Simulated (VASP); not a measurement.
Crystal: BeTe.

```xyz
8
Lattice="4.0423 0.0208 0.0086 -4.0062 6.7776 0.0235 0.0141 0.0305 6.5878" Properties=species:S:1:pos:R:3 pbc="T T T"
Be    0.0279    2.2822    6.5970
Be   -1.9013    5.6206    0.0672
Be    2.0843    1.2582    3.3026
Be    0.1445    4.7071    3.2740
Te    2.1358    1.0952    5.6825
Te    0.0759    4.5723    5.7178
Te   -0.0195    2.2724    2.4656
Te   -1.8487    5.6068    2.4313
```

The cell was built by a generator and needn't be a form met in nature.

* Program: VASP 6.6.1
* Task: relaxation of cell and atoms
* Functional: PBE
* Potentials or basis: VASP PAW PBE potentials, release 64 (Be, Te)
* Cutoff: 520 eV
* k mesh: 5 × 5 × 3
* Occupations: gaussian, width 0.05 eV
* Spin: no spin polarisation

At the start: pressure 0.8 GPa; volume 22.63 Å³/atom.

Problem. How do energy, volume and symmetry change on relaxing?

Solution. Over 19 steps the energy falls by 39.5 meV/atom and the volume is 22.74 Å³/atom (+0.5 %); space group P6_3mc (No. 186, to 0.05 Å).

Step by step:
```
step  energy change (eV)  largest force (eV/Å)  pressure (GPa)  volume (Å³)
   1              0.0000                1.0856            0.76       181.03
   2             -0.2182                0.5641           -0.50       183.84
   3             -0.2587                0.3225           -1.01       185.56
   4             -0.2592                0.3004           -1.05       185.74
   5             -0.2971                0.1693            0.15       181.70
   6             -0.2979                0.1700            0.35       181.08
   7             -0.3069                0.1168            0.08       181.93
   8             -0.3075                0.0960           -0.10       182.53
   9             -0.3078                0.1037           -0.06       182.34
  10             -0.3100                0.0600           -0.04       182.29
  11             -0.3105                0.0787           -0.02       182.25
  12             -0.3124                0.0704            0.03       182.09
  13             -0.3133                0.0972            0.08       181.92
  14             -0.3151                0.0559           -0.01       182.23
  15             -0.3155                0.0489           -0.06       182.42
  16             -0.3155                0.0472           -0.07       182.47
  17             -0.3155                0.0437           -0.11       182.59
  18             -0.3155                0.0456           -0.11       182.51
  19             -0.3159                0.0247            0.08       181.93
```

Final structure:
```cif
data_structure
_symmetry_space_group_name_H-M 'P 1'
_symmetry_Int_Tables_number 1
_cell_length_a 3.9987
_cell_length_b 7.9779
_cell_length_c 6.5888
_cell_angle_alpha 89.971
_cell_angle_beta 89.976
_cell_angle_gamma 120.058
_cell_volume 181.93
loop_
_atom_site_label
_atom_site_type_symbol
_atom_site_fract_x
_atom_site_fract_y
_atom_site_fract_z
_atom_site_occupancy
Be1 Be 0.34707 0.33380 0.99587 1
Be2 Be 0.35033 0.83425 0.99637 1
Be3 Be 0.68496 0.16918 0.49574 1
Be4 Be 0.68474 0.66914 0.49631 1
Te1 Te 0.68105 0.16775 0.86948 1
Te2 Te 0.68392 0.66760 0.87038 1
Te3 Te 0.35131 0.33528 0.36973 1
Te4 Te 0.35030 0.83516 0.37020 1
```

The PBE cell relaxation behind this (8 atoms in its input) took 2.4 min (wall time) on 4 MPI ranks of Intel Xeon Platinum 8488C (Sapphire Rapids). Launch command: `mpirun -np 4 vasp_std > vasp.out`. The host was shared, so the time is rough.

A closer look at the VASP input:

The output of the VASP run above holds a warning:

```
You have a (more or less) 'small supercell' and for smaller cells
it is recommended to use the reciprocal-space projection scheme!
The real-space optimization is not efficient for small cells and it
is also less accurate ...
Therefore, set LREAL=.FALSE. in the INCAR file.
```

LREAL = Auto evaluates the projectors on a real-space grid. That approximation is meant to save time in large cells, and LREAL = .FALSE. avoids its error.

So the calculation was run again with this line in the INCAR, and nothing else changed:

```
LREAL = .FALSE.
```

The warning no longer appears.

|  | first run | second run |
| --- | --- | --- |
| relaxed volume per atom (Å³) | 22.74 | 22.75 |
| relaxed length of the first cell vector (Å) | 3.999 | 3.999 |
| relaxed length of the second cell vector (Å) | 7.978 | 7.980 |
| relaxed length of the third cell vector (Å) | 6.589 | 6.591 |

Here the values hardly move, which could only be known by checking.

Both runs used VASP 6.6.1, the later one in a build with local bug fixes. The second took 6.5 min on one core of an Intel Xeon 6975P-C, on a shared host.
